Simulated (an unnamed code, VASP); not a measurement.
# InSe: VASP beside the unnamed code, part 3 of 3

Aim: how closely do two programs agree when they are given the same cell, functional and k mesh? The cell is taken from a series of runs on this material, whose earlier steps may have relaxed, scaled, displaced or heated it; both programs get it as it stands.

VASP 6.6.1 and the unnamed code.

So far: The structure; VASP: zone-centre phonons, PBEsol, pair 1; the unnamed code: zone-centre phonons, PBEsol, pair 1; Differences.

**5. VASP: zone-centre phonons, PBEsol, pair 2**

Level of this step: PBEsol; plane waves and PAW (In_d, Se) (VASP).

Second derivatives magnify differences that forces hide, and they need a tight electronic threshold.

Input file INCAR:

```
SYSTEM = InSe
PREC = Accurate
ENCUT = 500
EDIFF = 1E-08
NELM = 120
ISMEAR = 0
SIGMA = 0.01
LREAL = .FALSE.
ALGO = Normal
GGA = PS
NBANDS = 25
LORBIT = 11
LWAVE = .FALSE.
LCHARG = .FALSE.
ISIF = 2
LDIPOL = .TRUE.
IDIPOL = 3
DIPOL = 0.5 0.5 0.323
LVHAR = .TRUE.
IBRION = 8
LASPH = .TRUE.
GGA_COMPAT = .FALSE.
EFERMI = MIDGAP
NELMDL = -8
KPAR = 2
```

Input file POSCAR:

```
InSe
1.0
    3.9161643421      0.0000000000      0.0000000000
   -1.9580821711      3.4607120465      0.0000000000
    0.0000000000      0.0000000000     34.0999600000
In Se
2 2
Direct
    0.3346085462      0.6692170924      0.3632109817
    0.3346085462      0.6692170924      0.2819510654
    0.6653914538      0.3307829076      0.4014860168
    0.6653914538      0.3307829076      0.2436760303
```

Input file KPOINTS:

```
Automatic mesh
0
Gamma
9 9 1
0 0 0
```

The projector-augmented-wave data sets are In_d and Se (PBE family, release 64).

The run is started by

```sh
> mpirun -np 2 vasp_std
```

Numbers of over 12 decimals in the logs are rounded to 6 here.

Output:

```text
[banner, memory and clock lines left out]
running    2 mpi-ranks, on    1 nodes
[...]
[... a notice as in an earlier step ...]

 LDA part: xc-table for (Slater+PW92), standard interpolation
 POSCAR, INCAR and KPOINTS ok, starting setup
[...]
entering main loop
       N       E                     dE             d eps       ncg     rms          rms(c)
DAV:   1     0.297461142667E+03    0.29746E+03   -0.14580E+04  1402   0.113E+03
DAV:   2     0.178550314722E+02   -0.27961E+03   -0.27537E+03  1497   0.285E+02
DAV:   3    -0.150326433542E+02   -0.32888E+02   -0.32634E+02  1691   0.123E+02
DAV:   4    -0.159970698990E+02   -0.96443E+00   -0.96307E+00  1525   0.268E+01
[...]
DAV:  29    -0.155484324733E+02   -0.51214E-07    0.81133E-10   961   0.135E-04    0.167E-05
DAV:  30    -0.155484324859E+02   -0.12546E-07    0.10165E-09   895   0.573E-05    0.154E-05
DAV:  31    -0.155484324938E+02   -0.79035E-08    0.10378E-09   829   0.376E-05
   1 F= -.15548432E+02 E0= -.15548432E+02  d E =0.000000E+00
[...]
RMM:  11    -0.804521417955E-01   -0.17756E-07   -0.14237E-08  2400   0.707E-05    0.267E-05
RMM:  12    -0.804521000648E-01    0.41731E-07   -0.39965E-08  2341   0.478E-05    0.624E-06
RMM:  13    -0.804521097721E-01   -0.97073E-08   -0.41662E-08  2482   0.365E-05    0.551E-06
 first order change of Fermi-energy  -0.17076E-01
 force on displaced ion       3 direction 2 :   0.000  -5.389   0.106
 Linear response progress:
  Degree of freedom:   6/  6
       N       E                     dE             d eps       ncg     rms          rms(c)
RMM:   1    -0.175362075540E+00   -0.17536E+00   -0.12623E-01  2464   0.603E+00
RMM:   2    -0.118184526460E+00    0.57178E-01   -0.18086E-01  1964   0.341E+00    0.265E-01
RMM:   3    -0.105597379441E+00    0.12587E-01   -0.70341E-03  2064   0.132E+00    0.823E-02
RMM:   4    -0.106070069451E+00   -0.47269E-03   -0.80980E-04  2057   0.459E-01    0.468E-02
[...]
RMM:  10    -0.106434096642E+00   -0.45067E-04   -0.89532E-06  2283   0.143E-02    0.592E-03
RMM:  11    -0.106434338637E+00   -0.24200E-06   -0.31240E-06  2348   0.349E-03    0.612E-03
RMM:  12    -0.106434476849E+00   -0.13821E-06   -0.32134E-06  2296   0.142E-03    0.664E-03
 first order change of Fermi-energy  -0.52664E+00
 force on displaced ion       3 direction 3 :  -0.000   0.098  -9.326
 Linear response finished
```

Parts of OUTCAR (step 5):

```text
  Total        1.0199841      0.3200656      0.0297260     -0.0000000      0.0000000      0.0000000
  in kB        3.5360937      1.1096072      0.1030544     -0.0000000      0.0000000      0.0000000
  external PRESSURE =       1.5829184 kB  Pullay stress =       0.0000000 kB

 POSITION                                       TOTAL-FORCE (eV/Angst)
 -----------------------------------------------------------------------------------
     -0.00000      2.31597     12.38548        -0.000000      0.000567     -0.019595
     -0.00000      2.31597      9.61452        -0.000000      0.000567      0.019595
      1.95808      1.14474     13.69066         0.000000     -0.000567      0.019814
      1.95808      1.14474      8.30934         0.000000     -0.000567     -0.019814
 -----------------------------------------------------------------------------------
    total drift:                               -0.000000      0.001069      0.000150

[... 2 further parts left out ...]
```

**6. The unnamed code: zone-centre phonons, PBEsol, pair 2**

The same cell, functional and mesh now go to the unnamed code, which takes its cutoff from its data sets.

The cell is taken from a series of runs on this material, whose earlier steps may have relaxed, scaled, displaced or heated it; both programs get it as it stands.

Input file input.yaml:

```yaml
crystal:
  lattice:
    - [3.9161643421, 0.0, 0.0]
    - [-1.9580821711, 3.4607120465, 0.0]
    - [0.0, 0.0, 34.09996]
  atoms:
    - { symbol: In, position: [0.3346085462, 0.6692170924, 0.3632109817] }
    - { symbol: In, position: [0.3346085462, 0.6692170924, 0.2819510654] }
    - { symbol: Se, position: [0.6653914538, 0.3307829076, 0.4014860168] }
    - { symbol: Se, position: [0.6653914538, 0.3307829076, 0.2436760303] }
  periodic: [true, true, false]
kpoints:
  mp_grid: { grid: [9, 9, 1] }
hamiltonian:
  xc: pbesol
  pseudopotentials: { kind: paw, paw: { folder: soft_1 }, xc_functional: pbe }
scf:
  occupations: { method: fixed }
output:
  eigenvalues: true
phonons:
  method: dfpt
```

The run is started by

```sh
> dft run input.yaml --threads 4 --pin off --max-ram 16384MiB --backend cpu --events-out ev --progress --plain --runs-dir out
```

Output:

```text
[...]
Crystal: 4 atoms, lattice volume = 462.147 Å³
Basis set: ecut = 420 eV, 9149 PW (Γ), exchange–correlation on 54×54×480 points (8 copies of the dense FFT grid, shifted against one another)
Bands: 35, of which v1, the nominal top of the filled ones, is band 29 counted from 1 (28 counted from 0)
Symmetry: 4 space group operations
[...]
k-point 24: bands = [... 25 lower, -8.3358, -8.0424, -7.5737, -6.4513, -3.0216, -2.8232, -1.9166, -0.6796, ... 2 higher]
  ° read free of the cell's end (the report's vacuum.weakly_bound_levels)
[...]
ASR residual: 6.461e-5 → 0.000e0 eV/Å²; symmetrization residual: 4.170e-5 eV/Å²
[...]
ASR residual per site (eV/Å²): 2.81e-5 2.72e-5 6.46e-5 5.62e-5
[...]
[key lines of the parts left out:]
SCF converged after 13 iterations
Free energy (F): -21901.246355 eV
Fermi energy:    -6.051793 eV
```

Elapsed: 2.9 min, on 4 threads of Arm Neoverse V1, shared host; peak memory 1.9 GiB.

**7. Differences**

What differs besides the data sets and the points named for the pairs above, as far as they apply: the data sets hold 58 valence electrons in the unnamed code (on its PAW soft_1 files) and 38 in VASP. Total energies have different zeros and are not compared.

The two programs side by side:

```tsv
quantity	unnamed code	VASP	difference
frequency 1 of the sorted lists (cm⁻¹)	0.0	-95.2	+95.2
```

That frequency is where the two lists differ most. Here are all the zone-centre modes by rising frequency (cm⁻¹; imaginary ones negative). Three are rigid translations and should lie at zero:

```tsv
program	modes
unnamed code	0.0, 0.0, 0.0, 36.0, 36.5, 106.8, 171.5, 171.6, 175.4, 175.6, 203.4, 230.3
VASP	-95.2, -0.1, 0.0, 35.9, 36.0, 108.4, 171.8, 171.9, 175.7, 175.8, 207.4, 230.7
```

Not compared: the zone-centre modes one by one (VASP has an acoustic mode far from zero). Where the cell holds vacuum, a pressure given here is an average over it and none of the material.

**8. Summary of results**

* difference in frequency 1 of the sorted lists (zone-centre phonons, PBEsol, pair 1): 95 cm⁻¹
* difference in frequency 1 of the sorted lists (zone-centre phonons, PBEsol, pair 2): 95 cm⁻¹

**Reading.** The difference in frequency 1 of the sorted lists is 95 cm⁻¹ (zone-centre phonons, PBEsol, pair 1). The data sets hold unlike numbers of valence electrons (58 in the unnamed code and 38 in VASP), so part of the differences may come from the potentials. What causes the difference of the zone-centre phonons, PBEsol, pair 1 pair stays open here. What causes the difference of the zone-centre phonons, PBEsol, pair 2 pair stays open here. How closely two codes agree says nothing of how well the functional describes the real material.

**Rerun: the dipole correction in a response run**

The input of VASP's phonon run in step 5 combines linear response (IBRION = 8) with the dipole correction (LDIPOL). VASP doesn't warn of that, but in this version the combination can spoil the modes that move atoms along the normal. The modes show it: a free slab can be moved in any direction at no cost, so three of them must be zero, yet only two lie within 10 cm⁻¹ of zero.

The rerun leaves the dipole correction out. Changes to INCAR:

```diff
-LDIPOL = .TRUE.
-IDIPOL = 3
-DIPOL = 0.5 0.5 0.323
-LVHAR = .TRUE.
-KPAR = 2
+KPAR = 8
```

KPAR shares the k points among the ranks. The runs side by side:

| run | LDIPOL |
| --- | --- |
| first run | on |
| rerun | off |
| finite displacements | on |

The modes in cm⁻¹, with imaginary ones negative and each column sorted, so that a row need not be the same vibration throughout:

| no. | first run | rerun | finite displacements | unnamed code, unchanged |
| --- | --- | --- | --- | --- |
| 1 | -95.2 | -0.4 | -0.3 | 0.0 |
| 2 | -0.1 | -0.2 | -0.1 | 0.0 |
| 3 | 0.0 | 0.0 | 0.0 | 0.0 |
| 4 | 35.9 | 35.9 | 36.0 | 36.0 |
| 5 | 36.0 | 36.0 | 36.1 | 36.5 |
| 6 | 108.4 | 107.1 | 107.1 | 106.8 |
| 7 | 171.8 | 171.8 | 171.8 | 171.5 |
| 8 | 171.9 | 171.9 | 172.0 | 171.6 |
| 9 | 175.7 | 175.7 | 175.7 | 175.4 |
| 10 | 175.8 | 175.8 | 175.8 | 175.6 |
| 11 | 207.4 | 203.8 | 204.1 | 203.4 |
| 12 | 230.7 | 231.0 | 231.0 | 230.3 |

Finite displacements (IBRION = 6) are an independent check, and do work with the dipole correction. Row by row, the rerun and that check differ by at most 0.4 cm⁻¹. The first run was on 2 MPI ranks of Intel Xeon Platinum 8559C (Emerald Rapids), shared host. The new runs used another build of VASP 6.6.1, on 8 MPI ranks of AMD EPYC (Zen 3) in a virtual machine, shared host.

Other runs of this study shared this setting, and were rerun too (modes are numbered from the lowest):

| run | quantity | first | rerun |
| --- | --- | --- | --- |
| PBEsol phonon run, first cell vector 3.956 Å | mode 1 (cm⁻¹) | -95.4 | -0.4 |
|  | mode 11 (cm⁻¹) | 208.3 | 203.8 |

Row by row, the first run and the rerun differ most at no. 1 (-95.2 against -0.4 cm⁻¹). Row by row, the rerun and the unnamed code differ by at most 0.8 cm⁻¹. The new values replace the first ones. The other numbers above are still those of the first settings.

[Lines on the potential files, build, host, timing and source positions are cut from VASP's logs without a mark.]

[Logs are printed without paths, hosts, clocks, repeated set-up lines and the standing remarks that a program may print on its own settings, such as how far it seeks lower states.]

[Hosts, paths, dates, database ids (printed as entryN), source tags and the programs' standing remarks are cut or masked in the printed files.]

[VASP runs that did not converge can be left out without a line of their own.]
